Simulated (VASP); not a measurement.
Wanted: the native input for a VASP 6.6.1 run.

```
Task                   : dielectric tensor
Functional             : r2SCAN
Potentials or basis    : VASP PAW PBE potentials, release 64 (Cd, S)
Cutoff                 : 520 eV
k mesh                 : 6 × 6 × 6
Occupations            : gaussian, width 0.01 eV
Spin                   : no spin polarisation
Dipole correction      : no
Further INCAR settings : ALGO = Normal; EDIFF = 1e-08
```

The structure of CdS lies in POSCAR:

```
CdS
1.0
    0.0000000000      2.8804305462      3.0234619263
    2.8804305462      0.0000000000      3.0234619263
    2.8804305462      2.8804305462      0.0000000000
Cd S
1 1
Direct
    0.0000000000      0.0000000000      0.0000000000
    0.2500000000      0.2500000000      0.2500000000
```

This cell differs from its parent crystal: epitaxial xy strain -2.0%.

The input as run:

INCAR

```
  ALGO = Normal
  EDIFF = 1E-8
  ENCUT = 520
  ISIF = 2
  ISMEAR = 0
  LASPH = T
  LCALCEPS = T
  LCHARG = F
  LMIXTAU = T
  LREAL = F
  LWAVE = F
  METAGGA = R2SCAN
  NELM = 100
  PREC = Accurate
  SIGMA = 0.01
```

KPOINTS

```
k-points
0
Gamma
  6 6 6
```

Potentials or basis: VASP PAW PBE potentials, release 64 (Cd, S).

The run is started by

```sh
$ cat potpaw_PBE.64/Cd/POTCAR potpaw_PBE.64/S/POTCAR > POTCAR
$ mpirun -np 1 vasp_std > vasp.out
```

Results of the run:

The band gap on the k mesh is 1.51 eV and the electronic dielectric tensor (diagonal) is 5.35, 5.35, 5.50. The born charges (mean of the diagonal) is Cd +2.18; S -2.18 e.

Caveat: the cell differs from its parent crystal (epitaxial xy strain -2.0%); the structure was generated, so it needn't be the stable form of CdS.

Wall time 28 min on 1 thread of Intel(R) Xeon(R) Platinum 8375C CPU @ 2.90GHz (Ice Lake), on a shared host, peak memory 0.43 GiB.

Refining the calculation:

There is a warning in the output of the VASP run above:

```
One or more components of EFIELD_PEAD are too large for comfort. In
all probability, you are too near to the onset of Zener tunneling.
Possible SOLUTIONS:
) Choose a smaller electric field.
) Use a less dense grid of k-points.
```

The finite field is too strong for this gap and k mesh. Near the onset of Zener tunnelling the polarised state is no longer stable, and the response needn't be linear. A weaker field also needs a tight EDIFF, as the signal shrinks with it.

So the calculation was run again with this line in the INCAR, all else as before:

```
EFIELD_PEAD = 0.002 0.002 0.002
```

The warning no longer appears.

|  | first run | second run |
| --- | --- | --- |
| electronic dielectric constant, mean of the diagonal | 5.40 | 5.39 |
| largest Born charge in size, mean of the diagonal (e) | 2.18 | 2.27 |

With the change the largest Born charge rises by 0.09 e. The weaker field's signal is nearer the noise of the electronic convergence, so the difference is a guide to the uncertainty rather than a correction.

Both runs used VASP 6.6.1, the later one in a build with local bug fixes that don't change this comparison. The second took 31 min on one core of an Intel Xeon Platinum 8375C, on a shared host.
